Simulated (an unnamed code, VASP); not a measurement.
# Cross-check of HfO2 between VASP and the unnamed code, part 2 of 2

One calculation is typed for both programs; each brings its own data sets. How far apart do they land? The cell is taken from a series of runs on this material, whose earlier steps may have relaxed, scaled, displaced or heated it; both programs get it as it stands.

VASP 6.6.1 and the unnamed code.

So far: Starting point; VASP: zone-centre phonons, PBE, pair 1.

## Step 3: unnamed code: zone-centre phonons, PBE, pair 1

Level of this step: the unnamed code beside VASP: Kohn-Sham DFT, plane waves, PBE (unnamed code).

The unnamed code runs on its PAW soft_1 files.

The same cell, functional and mesh now go to the unnamed code, which takes its cutoff from its data sets.

Contents of input.yaml:

```yaml
crystal:
  lattice:
    - [3.1181450886, 0.0, 0.0]
    - [-1.5590725443, 2.6463850022, 0.0]
    - [0.0, 0.0, 28.7]
  atoms:
    - { symbol: Hf, position: [0.3326456588, 0.6652913177, 0.3484320557] }
    - { symbol: O, position: [0.6670105039, 0.3340210078, 0.3892069864] }
    - { symbol: O, position: [0.6670105039, 0.3340210078, 0.307657125] }
  periodic: [true, true, false]
kpoints:
  mp_grid: { grid: [12, 12, 1] }
hamiltonian:
  xc: pbe
  pseudopotentials: { kind: paw, paw: { folder: soft_1 } }
scf:
  occupations: { method: fixed }
output:
  eigenvalues: true
phonons:
  method: dfpt
```

Command:

```bash
dft run input.yaml --threads 4 --pin off --max-ram 16384MiB --backend cpu --events-out ev --progress --plain --runs-dir out
```

Numbers of over 12 decimals in the logs are rounded to 6 here.

Log:

```text
Warning: crystal.symmetry: narrowed to the stabiliser of the run's FFT grids — unitary ops 4 → 2. A phonons.method: dfpt run fills in the rows of the dynamical matrix that it does not solve by its symmetry operations, which is exact only for operations that map its FFT grids onto themselves: filled in by any other, the frequencies could depend on the order in which like atoms are typed, or, by more than the grids' own error, on where the crystal sits among the grids' points. Excluded: 2 operations. The run can therefore solve more perturbations, solve them on more k-points, or both, and cost more. [rest of the remark cut]
Engine: dft, aarch64-unknown-linux-gnu
Pseudopotentials: kind: paw
Pseudopotential: Hf, paw, valence charge 26, recommended cutoff 420 eV (normal), soft_1/Hf.paw
Pseudopotential: O, paw, valence charge 6, recommended cutoff 420 eV (normal), soft_1/O.paw
Functional definition: PBE
  parameter kappa = 0.804
  parameter beta = 0.066725
  exchange = pbe_x(kappa = kappa, mu = beta*pi^2/3)
  correlation = pbe_c(beta = beta)
Crystal: 3 atoms, lattice volume = 236.827 Å³
Basis set: ecut = 420 eV, 4587 PW (Γ), exchange–correlation on 48×48×384 points (8 copies of the dense FFT grid, shifted against one another)
Bands: 23, of which v1, the nominal top of the filled ones, is band 19 counted from 1 (18 counted from 0)
Symmetry: 4 space group operations
k-points: 43 of 144 (irreducible under 2 space group operations, time reversal used)
Non-local potential: Hf, projectors of the file, l = 0: 3, l = 1: 2, l = 2: 2, l = 3: 3
Non-local potential: O, projectors of the file, l = 0: 2, l = 1: 2, l = 2: 1
PAW form: soft (Blöchl's): semilocal exchange-correlation on the pseudo side does not see the compensation charge
PAW one-centre angular grid: Hf, 590 points (default); XC on 64 Gauss nodes
PAW one-centre angular grid: O, 110 points (default); XC on 64 Gauss nodes
Initial density: superposition of atomic densities (neutral atoms: chi_scale 0, normalization atom)
Initial wavefunctions: pseudopotential atomic-orbital guess
Functional: x = pbe(κ = 0.804, μ = 0.219515), c = pbe(β = 0.066725)
SCF iter   1: F=—  HF=-16864.111310 eV  |F-HF|=—  |Δ(HF+E_count)|=         —  Δρ=7.54e-2  dr2=1.53e1  ethr=3.10e-3  ⟨swp⟩=7.2  Hψ=5515  notcnv=0  defer=70
preconditioner: auto → Resta (q_TF=auto, 2.011 Å⁻¹)  ε∞=1.7  [insulator: Δε(μ)=5.424 eV  Ē_g=17.789 eV  n_scr=18 (ndim 8)  ℏωp=14.5 eV  f_vac=0.806  ε∞_Penn≈1.7  vacuum switching on, ρ_ref=2.3e-2 e/Å³]
SCF iter   2: F=—  HF=-16861.454136 eV  |F-HF|=—  |Δ(HF+E_count)|=    2.66e0  Δρ=5.71e-2  dr2=5.99e0  ethr=3.10e-3  ⟨swp⟩=5.4  Hψ=3734  notcnv=0  defer=54
SCF iter   3: F=—  HF=-16860.243031 eV  |F-HF|=—  |Δ(HF+E_count)|=    1.21e0  Δρ=1.23e-2  dr2=3.05e-1  ethr=3.10e-3  ⟨swp⟩=4.0  Hψ=2812  notcnv=0  defer=68
SCF iter   4: F=—  HF=-16860.212853 eV  |F-HF|=—  |Δ(HF+E_count)|=   3.02e-2  Δρ=4.80e-3  dr2=6.80e-2  ethr=8.02e-4  ⟨swp⟩=3.9  Hψ=2764  notcnv=0  defer=82
SCF iter   5: F=—  HF=-16860.192170 eV  |F-HF|=—  |Δ(HF+E_count)|=   2.07e-2  Δρ=1.73e-3  dr2=1.21e-2  ethr=1.79e-4  ⟨swp⟩=3.2  Hψ=2288  notcnv=0  defer=86
SCF iter   6: F=—  HF=-16860.189754 eV  |F-HF|=—  |Δ(HF+E_count)|=   2.42e-3  Δρ=4.20e-4  dr2=4.22e-4  ethr=3.17e-5  ⟨swp⟩=3.2  Hψ=2020  notcnv=0  defer=86
SCF iter   7: F=—  HF=-16860.189712 eV  |F-HF|=—  |Δ(HF+E_count)|=   4.18e-5  Δρ=9.52e-5  dr2=1.34e-5  ethr=1.11e-6  ⟨swp⟩=3.4  Hψ=2497  notcnv=0  defer=86
SCF iter   8: F=—  HF=-16860.189715 eV  |F-HF|=—  |Δ(HF+E_count)|=   2.98e-6  Δρ=3.62e-5  dr2=2.38e-6  ethr=3.53e-8  ⟨swp⟩=3.7  Hψ=2661  notcnv=0  defer=86
SCF iter   9: F=—  HF=-16860.189764 eV  |F-HF|=—  |Δ(HF+E_count)|=   4.90e-5  Δρ=8.19e-6  dr2=2.12e-7  ethr=6.27e-9  ⟨swp⟩=3.0  Hψ=2124  notcnv=0  defer=86
SCF iter  10: F=—  HF=-16860.189764 eV  |F-HF|=—  |Δ(HF+E_count)|=   5.76e-8  Δρ=1.10e-6  dr2=3.72e-9  ethr=5.57e-10  ⟨swp⟩=3.4  Hψ=2121  notcnv=0  defer=86
SCF iter  11: F=—  HF=-16860.189764 eV  |F-HF|=—  |Δ(HF+E_count)|=  9.57e-10  Δρ=3.36e-7  dr2=2.03e-10  ethr=9.78e-12  ⟨swp⟩=3.9  Hψ=2621  notcnv=0  defer=86
SCF iter  12: F=-16860.189764 eV  HF=-16860.189764 eV  |F-HF|=3.64e-12  |Δ(HF+E_count)|=  9.46e-11  Δρ=1.13e-7  dr2=1.94e-11  ethr=1.00e-12  ⟨swp⟩=18.3  Hψ=9748  notcnv=0
SCF 1 converged in 12 iterations: F = -16860.189764 eV  dr2 = 1.94e-11
  greatest PAW one-centre occupation: 0.999 electrons in one spin orbital (limit 2), on the Hf atom at site 0 (counted from 0), in its partial waves of l = 0
DFPT response loops at Γ: preconditioner auto → none (the input reference at scf.mixing.eps_inf says where Resta's filter doesn't serve); β = 0.50; Broyden in place of MSR1
SCF converged after 12 iterations
Free energy (F): -16860.189764 eV
Harris-Foulkes:  -16860.189764 eV  (|F-HF|=3.64e-12)
Internal energy: -16860.189764 eV  (E = F + TS)
E sigma→0 (E₀):  -16860.189764 eV
Fermi energy:    -8.251557 eV
--- Per-component energies (eV) ---
  E_band       = -859.247836
  E_kinetic    = 743.189164
  E_local      = -106047.780047  (includes V_loc(G=0)·N_el)
  E_nonlocal   = 167.413578
  E_hartree    = 52432.244254
  E_xc         = -409.633531
  E_vxc        = -437.350845  (∫ρ·V_xc dr)
  E_paw        = -8024.480905  (= ΣΔE_a)
  E_vpaw       = -149.209353  (= ΣTr[D̂ρ^β])
  E_aug_tail   = 0.001572  (compensation charges beyond the density's cutoff)
  E_ewald      = 44278.856151
  E_smearing   = -0.000000  (= −TS)
  E_closure    = -0.000000  (closes the sum)
  Σ components = -16860.189764   (vs F -16860.189764, Δ=0.00e0)
--- Band table (eV; the first three rows and the last of 43) ---
  k-point 0: bands = [... 15 lower, -11.1933, -9.9425, -9.8739, -8.4704, -4.5357, -2.7619, -2.2095, -1.8978]
  k-point 1: bands = [... 15 lower, -11.2406, -10.0410, -9.9918, -8.4045, -4.4385, -2.8356, -2.1611, -1.6331]
  k-point 2: bands = [... 15 lower, -10.9421, -10.2946, -10.2651, -8.3076, -4.7879, -2.1395, -1.9966, -1.9125]
  k-point 42: bands = [... 15 lower, -11.2042, -10.2070, -9.9124, -8.3904, -6.1526, -2.3301, -0.8696, -0.1045]
--- Phonons (Γ-DFPT): 9 representative perturbations + reference, on 43 of 144 k-points (Σ response iterations 40) ---
  ASR residual: 1.079e-4 → 0.000e0 eV/Å²; symmetrization residual: 5.202e-6 eV/Å²
  The last average, over the group as it would stand without the narrowing to the FFT grids, took up to 3.212e-6 eV/Å² of the zone centre's force constants
  ASR residual per site (eV/Å²): 3.32e-5 9.53e-5 1.08e-4
  Γ frequencies (cm⁻¹): -149.93 -148.03 0.00 0.00 0.00 374.92 377.18 552.71 684.05
  non-analytic LO–TO correction: not included (Born effective charges unavailable; polar crystals: no LO–TO splitting at Γ)
```

Run time: 62 s. Hardware: 4 threads of Arm Neoverse V2, shared host; peak memory 1.1 GiB.

In the SCF lines HF is the Harris–Foulkes energy and dr2 the Hartree energy of the density residual, in eV; the loop may stop once dr2 is under the threshold and the program's other checks hold. Hψ counts applications of the Hamiltonian.

## Step 4: Comparison

Known differences besides the potentials themselves: fixed occupations in the unnamed code, narrow Gaussian smearing in VASP; the unnamed code cuts the interaction across the vacuum, VASP repeats the sheet with a dipole correction (LDIPOL); the data sets hold 38 valence electrons in the unnamed code (on its PAW soft_1 files) and 22 in VASP; the cutoff is 420 eV in the unnamed code and 600 eV in VASP. Total energies have different zeros and are not compared.

Compared:

```csv
quantity,unnamed code,VASP,difference
frequency 8 of the sorted lists (cm⁻¹),552.7,508.9,+43.8
```

That frequency is where the two lists differ most. Here are all the zone-centre modes by rising frequency (cm⁻¹; imaginary ones negative). Three are rigid translations and should lie at zero:

```csv
program,modes
unnamed code,"-149.9, -148.0, 0.0, 0.0, 0.0, 374.9, 377.2, 552.7, 684.0"
VASP,"-157.9, -156.5, -40.4, -0.1, 0.0, 369.8, 372.6, 508.9, 683.2"
```

Not compared: the zone-centre modes one by one (VASP has an acoustic mode far from zero). Where the cell holds vacuum, a pressure given here is an average over it and none of the material.

## Step 5: unnamed code: zone-centre phonons, PBE, pair 2

Second derivatives magnify differences that forces hide, and they need a tight electronic threshold.

The cell is taken from a series of runs on this material, whose earlier steps may have relaxed, scaled, displaced or heated it; both programs get it as it stands.

input.yaml, the sections that differ from step 3:

```yaml
crystal:
  lattice:
    - [3.0869636377, 0.0, 0.0]
    - [-1.5434818188, 2.7003928594, 0.0]
    - [0.0, 0.0, 28.7]
  atoms:
    - { symbol: Hf, position: [0.3335818119, 0.6671636237, 0.3484320557] }
    - { symbol: O, position: [0.6665424274, 0.3330848548, 0.3891180797] }
    - { symbol: O, position: [0.6665424274, 0.3330848548, 0.3077460318] }
  periodic: [true, true, false]
# kpoints, hamiltonian, scf, output, phonons: as in step 3
```

Log:

```text
[...]
Crystal: 3 atoms, lattice volume = 239.244 Å³
Basis set: ecut = 420 eV, 4635 PW (Γ), exchange–correlation on 48×48×384 points (8 copies of the dense FFT grid, shifted against one another)
Bands: 23, of which v1, the nominal top of the filled ones, is band 19 counted from 1 (18 counted from 0)
Symmetry: 4 space group operations
[...]
k-point 2: bands = [... 15 lower, -10.8373, -10.2654, -10.1938, -8.2617, -4.7988, -2.2947, -1.9508, -1.8129]
  k-point 42: bands = [... 15 lower, -11.1840, -10.1706, -9.9497, -8.3142, -6.1317, -2.2924, -1.0684, -0.1079]
[...]
ASR residual: 6.915e-5 → 0.000e0 eV/Å²; symmetrization residual: 3.434e-6 eV/Å²
[...]
ASR residual per site (eV/Å²): 2.40e-5 6.86e-5 6.91e-5
  Γ frequencies (cm⁻¹): -166.95 -166.32 0.00 0.00 0.00 368.64 370.12 545.82 683.23
[...]
[key lines of the parts left out:]
SCF converged after 12 iterations
Free energy (F): -16860.203310 eV
Fermi energy:    -8.201176 eV
```

The job ended after 60 s (4 threads of Arm Neoverse V2, shared host; peak memory 1.1 GiB).

## Step 6: VASP: zone-centre phonons, PBE, pair 2

The same cell, functional and mesh now go to VASP, with its own data sets.

Contents of INCAR:

```
SYSTEM = HfO2
PREC = Accurate
ENCUT = 600
EDIFF = 1E-08
NELM = 120
ISMEAR = 0
SIGMA = 0.01
LREAL = .FALSE.
ALGO = Normal
GGA = PE
NBANDS = 17
LASPH = .TRUE.
LORBIT = 11
LWAVE = .FALSE.
LCHARG = .FALSE.
ISIF = 2
LDIPOL = .TRUE.
IDIPOL = 3
DIPOL = 0.5 0.5 0.348
LVHAR = .TRUE.
IBRION = 8
GGA_COMPAT = .FALSE.
EFERMI = MIDGAP
NELMDL = -8
KPAR = 2
```

Contents of POSCAR:

```
HfO2
1.0
    3.0869636377      0.0000000000      0.0000000000
   -1.5434818188      2.7003928594      0.0000000000
    0.0000000000      0.0000000000     28.7000000000
Hf O
1 2
Direct
    0.3335818119      0.6671636237      0.3484320557
    0.6665424274      0.3330848548      0.3891180797
    0.6665424274      0.3330848548      0.3077460318
```

Contents of KPOINTS:

```
Automatic mesh
0
Gamma
12 12 1
0 0 0
```

Potentials, in the order of the species: Hf_pv and O (PBE family, release 64).

Command:

```bash
mpirun -np 2 vasp_std
```

Log:

```text
[... set-up lines as in an earlier step ...]
 entering main loop
       N       E                     dE             d eps       ncg     rms          rms(c)
DAV:   1     0.149270804669E+03    0.14927E+03   -0.10960E+04  1806   0.108E+03
DAV:   2    -0.131431145050E+02   -0.16241E+03   -0.15635E+03  2036   0.224E+02
DAV:   3    -0.332966890692E+02   -0.20154E+02   -0.20088E+02  1808   0.821E+01
DAV:   4    -0.336520676693E+02   -0.35538E+00   -0.35429E+00  2207   0.119E+01
[...]
DAV:  28    -0.281445574103E+02   -0.12251E-07    0.34694E-10  1026   0.304E-05    0.236E-05
DAV:  29    -0.281445574236E+02   -0.13249E-07    0.31409E-10  1191   0.371E-05    0.129E-06
DAV:  30    -0.281445574252E+02   -0.16032E-08    0.37706E-10  1065   0.130E-05
   1 F= -.28144557E+02 E0= -.28144557E+02  d E =0.000000E+00
 Linear response reoptimize wavefunctions to high precision
DAV:   1    -0.281445574245E+02    0.70713E-09    0.38488E-10  1246   0.809E-06
DAV:   2    -0.281445574245E+02    0.23647E-10    0.38114E-10   869   0.171E-06
 Linear response DOF=           6
 Linear response progress:
[...]
RMM:  14    -0.360788921834E+00   -0.14453E-07    0.26880E-08  2767   0.477E-05    0.961E-06
RMM:  15    -0.360788904410E+00    0.17424E-07    0.15786E-08  2615   0.456E-05    0.254E-06
RMM:  16    -0.360788903995E+00    0.41526E-09    0.33945E-09  2683   0.474E-05    0.538E-06
 first order change of Fermi-energy  -0.98774E-01
 force on displaced ion       2 direction 2 :  -0.000  -2.407   0.158
 Linear response progress:
  Degree of freedom:   6/  6
       N       E                     dE             d eps       ncg     rms          rms(c)
RMM:   1    -0.417904854964E+00   -0.41790E+00    0.23633E-01  3564   0.406E+00
RMM:   2    -0.390538213881E+00    0.27367E-01   -0.13030E-02  2392   0.789E-01    0.781E-01
RMM:   3    -0.390937017161E+00   -0.39880E-03   -0.75556E-03  2214   0.469E-01    0.501E-01
RMM:   4    -0.391120318509E+00   -0.18330E-03   -0.40389E-03  2228   0.356E-01    0.308E-01
[...]
RMM:  22    -0.391382825513E+00   -0.38517E-07    0.48085E-08  2603   0.471E-05    0.103E-06
RMM:  23    -0.391382867716E+00   -0.42204E-07    0.50723E-08  2549   0.460E-05    0.530E-07
RMM:  24    -0.391382876002E+00   -0.82860E-08    0.58902E-08  2296   0.427E-05    0.179E-07
 first order change of Fermi-energy  -0.23564E+01
 force on displaced ion       2 direction 3 :   0.000   0.227 -19.468
 Linear response finished
```

From OUTCAR (step 6):

```text
  Total        0.3340201     -0.1501620     -0.4542308     -0.0000000      0.0000000      0.0000000
  in kB        2.2368806     -1.0056118     -3.0419129     -0.0000000      0.0000000      0.0000000
  external PRESSURE =      -0.6035480 kB  Pullay stress =       0.0000000 kB

 POSITION                                       TOTAL-FORCE (eV/Angst)
 -----------------------------------------------------------------------------------
      0.00000      1.80160     10.00000        -0.000000     -0.003089      0.000000
      1.54348      0.89946     11.16769         0.000000      0.001545     -0.158713
      1.54348      0.89946      8.83231         0.000000      0.001545      0.158713
 -----------------------------------------------------------------------------------
    total drift:                                0.000000     -0.000236     -0.000145

[... 1 part as in an earlier step ...]

[... 1 further part left out ...]
```

## Step 7: Comparison

What differs besides the data sets and the points named for the pairs above, as far as they apply: the data sets hold 38 valence electrons in the unnamed code (on its PAW soft_1 files) and 22 in VASP. Total energies have different zeros and are not compared.

Both answers:

```csv
quantity,unnamed code,VASP,difference
frequency 8 of the sorted lists (cm⁻¹),545.8,501.1,+44.7
```

That frequency is where the two lists differ most. Here are all the zone-centre modes by rising frequency (cm⁻¹; imaginary ones negative). Three are rigid translations and should lie at zero:

```csv
program,modes
unnamed code,"-166.9, -166.3, 0.0, 0.0, 0.0, 368.6, 370.1, 545.8, 683.2"
VASP,"-174.3, -173.9, -41.8, -0.1, 0.0, 363.5, 365.1, 501.1, 682.3"
```

Not compared: the zone-centre modes one by one (VASP has an acoustic mode far from zero). Where the cell holds vacuum, a pressure given here is an average over it and none of the material.

## Step 8: Summary of results

| Item | Value |
| --- | --- |
| difference in frequency 8 of the sorted lists (zone-centre phonons, PBE, pair 1) | 44 cm⁻¹ |
| difference in frequency 8 of the sorted lists (zone-centre phonons, PBE, pair 2) | 45 cm⁻¹ |

In words: The difference in frequency 8 of the sorted lists is 44 cm⁻¹ (zone-centre phonons, PBE, pair 1). The data sets hold unlike numbers of valence electrons (38 in the unnamed code and 22 in VASP), so part of the differences may come from the potentials. What causes the difference of the zone-centre phonons, PBE, pair 1 pair stays open here. What causes the difference of the zone-centre phonons, PBE, pair 2 pair stays open here. How closely two codes agree says nothing of how well the functional describes the real material.

## Going back: the dipole correction in a response run

The input of VASP's phonon run in step 6 combines linear response (IBRION = 8) with the dipole correction (LDIPOL). VASP doesn't warn of that, but in this version the combination can spoil the modes that move atoms along the normal. The modes show it: a free slab can be moved in any direction at no cost, so three of them must be zero, yet only two lie within 10 cm⁻¹ of zero.

The rerun leaves the dipole correction out. Changes to INCAR:

```diff
-LDIPOL = .TRUE.
-IDIPOL = 3
-DIPOL = 0.5 0.5 0.348
-LVHAR = .TRUE.
-KPAR = 2
+KPAR = 8
```

KPAR shares the k points among the ranks. The runs of the test:

| run | LDIPOL |
| --- | --- |
| first run | on |
| rerun | off |
| finite displacements | on |

The modes in cm⁻¹, with imaginary ones negative and each column sorted, so that a row need not be the same vibration throughout:

| no. | first run | rerun | finite displacements | unnamed code, unchanged |
| --- | --- | --- | --- | --- |
| 1 | -174.3 | -174.2 | -174.2 | -166.9 |
| 2 | -173.9 | -173.9 | -173.7 | -166.3 |
| 3 | -41.8 | -0.1 | 0.0 | 0.0 |
| 4 | -0.1 | 0.0 | 0.0 | 0.0 |
| 5 | 0.0 | 0.1 | 0.0 | 0.0 |
| 6 | 363.5 | 363.5 | 363.5 | 368.6 |
| 7 | 365.1 | 365.1 | 365.1 | 370.1 |
| 8 | 501.1 | 538.3 | 543.7 | 545.8 |
| 9 | 682.3 | 681.7 | 681.6 | 683.2 |

Finite displacements (IBRION = 6) are an independent check, and do work with the dipole correction. Row by row, the rerun and that check differ by at most 5.4 cm⁻¹. The first run was on 2 MPI ranks of Intel Xeon 6975P-C (Granite Rapids), shared host. The new runs used another build of VASP 6.6.1, on 8 MPI ranks of AMD EPYC (Zen 3) in a virtual machine, shared host.

Other runs of this study shared this setting, and were rerun too (modes are numbered from the lowest):

| run | quantity | first | rerun |
| --- | --- | --- | --- |
| PBE phonon run, first cell vector 3.118 Å | mode 3 (cm⁻¹) | -40.4 | -0.1 |
|  | mode 8 (cm⁻¹) | 508.9 | 545.8 |

Row by row, the first run and the rerun differ most at no. 3 (-41.8 against -0.1 cm⁻¹) and no. 8 (501.1 against 538.3 cm⁻¹). Row by row, the rerun and the unnamed code differ most at no. 2 (-173.9 against -166.3 cm⁻¹) and no. 8 (538.3 against 545.8 cm⁻¹). These values supersede the first ones. Other numbers and conclusions above still rest on the first settings, and may be off too.

[Lines on the potential files, build, host, timing and source positions are cut from VASP's logs without a mark.]

[Logs are printed without paths, hosts, clocks, repeated set-up lines and the standing remarks that a program may print on its own settings, such as how far it seeks lower states.]

[Hosts, paths, dates, database ids (printed as entryN), source tags and the programs' standing remarks are cut or masked in the printed files.]

[VASP runs that did not converge can be left out without a line of their own.]
